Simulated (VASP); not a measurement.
# Mg3Ge2 in VASP: a series of runs, part 2 of 2

VASP 6.6.1. Earlier steps stand in the parts before.

## (4) Single point, PBE

File INCAR:

```
  PREC = Accurate
  ENCUT = 550
  EDIFF = 1E-6
  ISMEAR = 0
  SIGMA = 0.2846
  LREAL = F
  LASPH = T
  NELM = 120
  ALGO = Normal
  ISIF = 2
  LWAVE = F
  LCHARG = T
  GGA = PE
  LELF = T
  LVHAR = T
  NBANDS = 25
  ISYM = -1
  GGA_COMPAT = F
```

File KPOINTS:

```
explicit points
38
Reciprocal
  0.10000000   0.10000000   0.16666667 2
  0.10000000   0.10000000   0.50000000 2
  0.10000000   0.10000000   0.83333333 2
  0.10000000   0.30000000   0.16666667 2
  0.10000000   0.30000000   0.50000000 2
  0.10000000   0.30000000   0.83333333 2
  0.10000000   0.50000000   0.16666667 2
  0.10000000   0.50000000   0.50000000 2
  0.10000000   0.50000000   0.83333333 2
  0.10000000   0.70000000   0.16666667 2
  0.10000000   0.70000000   0.50000000 2
  0.10000000   0.70000000   0.83333333 2
  0.10000000   0.90000000   0.16666667 2
  0.10000000   0.90000000   0.50000000 2
  0.10000000   0.90000000   0.83333333 2
  0.30000000   0.10000000   0.16666667 2
  0.30000000   0.10000000   0.50000000 2
  0.30000000   0.10000000   0.83333333 2
  0.30000000   0.30000000   0.16666667 2
  0.30000000   0.30000000   0.50000000 2
  0.30000000   0.30000000   0.83333333 2
  0.30000000   0.50000000   0.16666667 2
  0.30000000   0.50000000   0.50000000 2
  0.30000000   0.50000000   0.83333333 2
  0.30000000   0.70000000   0.16666667 2
  0.30000000   0.70000000   0.50000000 2
  0.30000000   0.70000000   0.83333333 2
  0.30000000   0.90000000   0.16666667 2
  0.30000000   0.90000000   0.50000000 2
  0.30000000   0.90000000   0.83333333 2
  0.50000000   0.10000000   0.16666667 2
  0.50000000   0.10000000   0.50000000 2
  0.50000000   0.10000000   0.83333333 2
  0.50000000   0.30000000   0.16666667 2
  0.50000000   0.30000000   0.50000000 2
  0.50000000   0.30000000   0.83333333 2
  0.50000000   0.50000000   0.16666667 2
  0.50000000   0.50000000   0.50000000 1
```

File POSCAR:

```
Mg3Ge2
1.0
    2.1009340000      3.6389200000      0.0000000000
   -2.1009340000      3.6389200000      0.0000000000
    0.0000000000      0.0000000000      6.6423140000
Mg Ge
3 2
Direct
    0.0000000000      0.0000000000      0.0000000000
    0.3333000000      0.3334000000      0.6300000000
    0.6667000000      0.6666000000      0.3700000000
    0.3333000000      0.3334000000      0.2350000000
    0.6667000000      0.6666000000      0.7650000000
```

Potentials or basis: VASP PAW PBE potentials, release 64 (Mg, Ge_d).

Command:

```sh
cat potpaw_PBE.64/Mg/POTCAR potpaw_PBE.64/Ge_d/POTCAR > POTCAR
mpirun -np 1 vasp_std > vasp.out
```

OUTCAR:

```text
PREC = Accurate
   ENCUT = 550
   EDIFF = 1E-6
   ISMEAR = 0
   LREAL = F
   LASPH = T
   NELM = 120
   ISIF = 2
   GGA = PE
   ISYM = -1

 ion  position               nearest neighbor table
   1  0.000  0.000  0.000-   5 2.88   4 2.88   5 2.88   4 2.88   5 2.88   4 2.88   3 3.45   2 3.45
                             3 3.45   2 3.45   2 3.45   3 3.45
   2  0.333  0.333  0.630-   5 2.59   5 2.59   5 2.59   4 2.62   3 2.98   3 2.98   3 2.98   1 3.45
                             1 3.45   1 3.45
   3  0.667  0.667  0.370-   4 2.59   4 2.59   4 2.59   5 2.62   2 2.98   2 2.98   2 2.98   1 3.45
                             1 3.45   1 3.45
   4  0.333  0.333  0.235-   3 2.59   3 2.59   3 2.59   2 2.62   1 2.88   1 2.88   1 2.88
   5  0.667  0.667  0.765-   2 2.59   2 2.59   2 2.59   3 2.62   1 2.88   1 2.88   1 2.88

IMPORTANT INFORMATION: All symmetrisations will be switched off!
NOSYMM: (Re-)initialisation of all symmetry stuff for point group C_1.

----------------------------------------------------------------------------------------

                                     Primitive cell

  volume of cell :     101.5627

  direct lattice vectors                    reciprocal lattice vectors
     2.100934000  3.638920000  0.000000000     0.237989389  0.137403405  0.000000000
    -2.100934000  3.638920000  0.000000000    -0.237989389  0.137403405  0.000000000
     0.000000000  0.000000000  6.642314000     0.000000000  0.000000000  0.150549944

  length of vectors
     4.201864162  4.201864162  6.642314000     0.274806560  0.274806560  0.150549944

  position of ions in fractional coordinates (direct lattice)
     0.000000000  0.000000000  0.000000000
     0.333300000  0.333400000  0.630000000
     0.666700000  0.666600000  0.370000000
     0.333300000  0.333400000  0.235000000
     0.666700000  0.666600000  0.765000000

  ion indices of the primitive-cell ions
   primitive index   ion index
                 1           1
                 2           2
[... 77 lines left out ...]
     AMIX_MAG =   1.60;   BMIX_MAG =  1.00
  volume/ion in A,a.u.               =      20.31       137.08
  Fermi-wavevector in a.u.,A,eV,Ry     =   1.136727  2.148103 17.580760  1.292149
  Thomas-Fermi vector in A             =   2.273433
   LORBIT       =      0    0 simple, 1 ext, 2 COOP (PROOUT), +10 PAW based schemes
   GGA     = PE    functional components
   LHFCALC =     F    Hartree Fock is set to
   AEXX    =    0.0000 exact exchange contribution
   IVDW    =     0    specifies the selected vdW correction
   LEPSILON=     F    determine dielectric tensor
   LRPA    =     F    only Hartree local field effects (RPA)
 non-spin polarized calculation
 Gauss-broadening in eV      SIGMA  =   0.28
  energy-cutoff  :      550.00
  volume of cell :      101.56
 maximum number of plane-waves:      2988
 NGX is ok and might be reduce to    32
   NGX = 17   NGY = 17   NGZ = 25

 number of electron      33.9999987 magnetization

 Free energy of the ion-electron system (eV)
  ---------------------------------------------------
  ext. energy  EPLUGINS =         0.00000000
  ---------------------------------------------------
  free energy    TOTEN  =       -13.42867991 eV

  energy without entropy =      -13.28585566  energy(sigma->0) =      -13.35726779

 E-fermi :   3.6249     XC(G=0):  -9.5263

 val. band max:        3.6065382695   @ k =   0.1000   0.1000   0.8333
 cond. band min:       3.6284804104   @ k =   0.1000   0.1000   0.5000
 fundamental gap:      0.0219421409
 Fermi energy:         3.6249481269

 k-point     1 :       0.1000    0.1000    0.1667
  band No.  band energies     occupation
      1     -20.0697      2.00000
      2     -20.0691      2.00000
      3     -20.0674      2.00000
      4     -20.0658      2.00000
      5     -20.0624      2.00000
      6     -20.0603      2.00000
[... 661 lines left out ...]
     24      10.3321      0.00000
     25      11.2869      0.00000

 [... further k-points ...]

------------------------ aborting loop because EDIFF is reached ----------------------------------------

  FORCE on cell =-STRESS in cart. coord.  units (eV):
  Direction    XX          YY          ZZ          XY          YZ          ZX
  --------------------------------------------------------------------------------------
  -------------------------------------------------------------------------------------
  Total        4.1424083      4.8618265      3.5951383      0.0063206     -0.0241016     -0.0021466
  in kB       65.3475283     76.6965320     56.7142079      0.0997097     -0.3802086     -0.0338627
  external PRESSURE =      66.2527561 kB  Pullay stress =       0.0000000 kB

 VOLUME and BASIS-vectors are now :
 -----------------------------------------------------------------------------
  energy-cutoff  :      550.00
  volume of cell :      101.56
      direct lattice vectors                 reciprocal lattice vectors
     2.100934000  3.638920000  0.000000000     0.237989389  0.137403405  0.000000000
    -2.100934000  3.638920000  0.000000000    -0.237989389  0.137403405  0.000000000
     0.000000000  0.000000000  6.642314000     0.000000000  0.000000000  0.150549944

 POSITION                                       TOTAL-FORCE (eV/Angst)
 -----------------------------------------------------------------------------------
      0.00000      0.00000      0.00000        -0.000006      0.000004      0.000002
     -0.00021      2.42607      4.18466         0.002475      0.024702      0.553894
      0.00021      4.85177      2.45766        -0.002485     -0.024710     -0.554052
     -0.00021      2.42607      1.56094         0.002370      0.020409     -1.076552
      0.00021      4.85177      5.08137        -0.002353     -0.020406      1.076707
 -----------------------------------------------------------------------------------
    total drift:                                0.000026      0.000002      0.000226

  FREE ENERGIE OF THE ION-ELECTRON SYSTEM (eV)
  ---------------------------------------------------
  free  energy   TOTEN  =       -13.4286799144 eV

  energy  without entropy=      -13.2858556588  energy(sigma->0) =      -13.35726779
```

OSZICAR:

```text
N       E                     dE             d eps       ncg     rms          rms(c)
DAV:   1     0.237946370386E+03    0.23795E+03   -0.17190E+04  2211   0.270E+03
DAV:   2     0.244769411168E+02   -0.21347E+03   -0.20555E+03  1972   0.596E+02
DAV:   3    -0.122183071990E+02   -0.36695E+02   -0.36238E+02  2289   0.148E+02
DAV:   4    -0.137549436294E+02   -0.15366E+01   -0.15330E+01  2252   0.332E+01
DAV:   5    -0.137876694625E+02   -0.32726E-01   -0.32721E-01  2332   0.544E+00    0.339E+00
DAV:   6    -0.135145341018E+02    0.27314E+00   -0.25347E-01  2303   0.228E+00    0.191E+00
DAV:   7    -0.134289135451E+02    0.85621E-01   -0.24705E-01  2233   0.251E+00    0.414E-01
DAV:   8    -0.134286748159E+02    0.23873E-03   -0.17433E-02  2265   0.130E+00    0.144E-01
DAV:   9    -0.134286981147E+02   -0.23299E-04   -0.11013E-03  2379   0.408E-01    0.339E-02
DAV:  10    -0.134286767908E+02    0.21324E-04   -0.10058E-04  2337   0.112E-01    0.123E-02
DAV:  11    -0.134286795745E+02   -0.27838E-05   -0.13691E-05  2169   0.604E-02    0.434E-03
DAV:  12    -0.134286799144E+02   -0.33988E-06   -0.22947E-06  1851   0.364E-02
   1 F= -.13428680E+02 E0= -.13357268E+02  d E =-.142824E+00
```

stdout:

```text
POSCAR found type information on POSCAR MgGe
 POSCAR found :  2 types and       5 ions
 scaLAPACK will be used
 LDA part: xc-table for (Slater+PW92), standard interpolation
 POSCAR, INCAR and KPOINTS ok, starting setup
 FFT: planning ... GRIDC
 FFT: planning ... GRID_SOFT
 FFT: planning ... GRID
 WAVECAR not read
 entering main loop
```

It took 89 s on 1 thread of Intel Xeon Platinum 8488C (Sapphire Rapids), shared host; peak memory 0.26 GiB.

What came out:

```
Free energy            : -13.4287 eV
Pressure               : 6.6 GPa
Largest force          : 1.077 eV/Å
Band gap on the k mesh : zero (bands 17 and 18 overlap by 1.81 eV)
```

Forces on the atoms (eV/Å):
```
Mg   0.000  0.000  0.000
Mg   0.002  0.025  0.554
Mg  -0.002 -0.025 -0.554
Ge   0.002  0.020 -1.077
Ge  -0.002 -0.020  1.077
```

Caveat: the cell stands under pressure; forces of over 1 eV/Å act on the atoms, so gaps and moduli don't describe the material at rest.

## (5) Overview

```csv
potentials or basis,cutoff (eV),mended,gap on the mesh (eV),pressure (GPa),largest force (eV/Å)
"VASP PAW PBE potentials, release 64 (Mg_sv, Ge_d)",600,-,none,6.5,1.08
"VASP PAW PBE potentials, release 64 (Mg_sv, Ge_d)",750,yes,none,6.2,1.08
"VASP PAW PBE potentials, release 64 (Mg, Ge_d)",550,yes,none,6.6,1.08
```

Alike in all rows: task single point; level PBE; no spin polarisation; cell as given; k mesh 5 × 5 × 3, shifted; smearing gaussian 0.2846 eV.

Caveats: the cell stands under pressure; forces of over 1 eV/Å act on the atoms, so gaps and moduli don't describe the material at rest; the cutoff is under 1.25 times the usual one of these potentials, so pressure, stress and relaxed cells hold a basis-set (Pulay) error (at least some runs).

Absolute energies hang on the potentials; compare differences alone.

The «fundamental gap» in VASP's log is the distance between the sampled levels on either side of the Fermi energy, which even a metal has on a finite mesh.

Follow-up:

There is a fault in the input of one of the VASP runs behind these results (Mg3Ge2, PBE, 5×5×3 mesh, Mg_sv Ge_d; its input isn't in this part, but step 5 uses its results). ENCUT = 600 eV leaves little margin over the default cutoff (ENMAX) of the Mg_sv potential. An incomplete basis shows most in the stress, where it acts as a false pressure (Pulay stress), and so also in a relaxed cell. The usual choice for stresses is about 1.3 times the largest ENMAX.

So the calculation was run again with this line in the INCAR, all else as before:

```
ENCUT = 650
```

|  | first run | second run |
| --- | --- | --- |
| pressure (GPa) | 6.55 | 6.30 |
| largest force on an atom, counting any that are held fixed (eV/Å) | 1.083 | 1.081 |

With the change the pressure falls by 0.25 GPa. As far as this setting goes, the second run's values are the better ones. The other settings and the input cell are as before, and weren't tested.

Both runs used VASP 6.6.1, the later one in a build with local bug fixes that don't change this comparison. The second took 6.4 min on one core of an Intel Xeon Platinum 8375C, on a shared host.
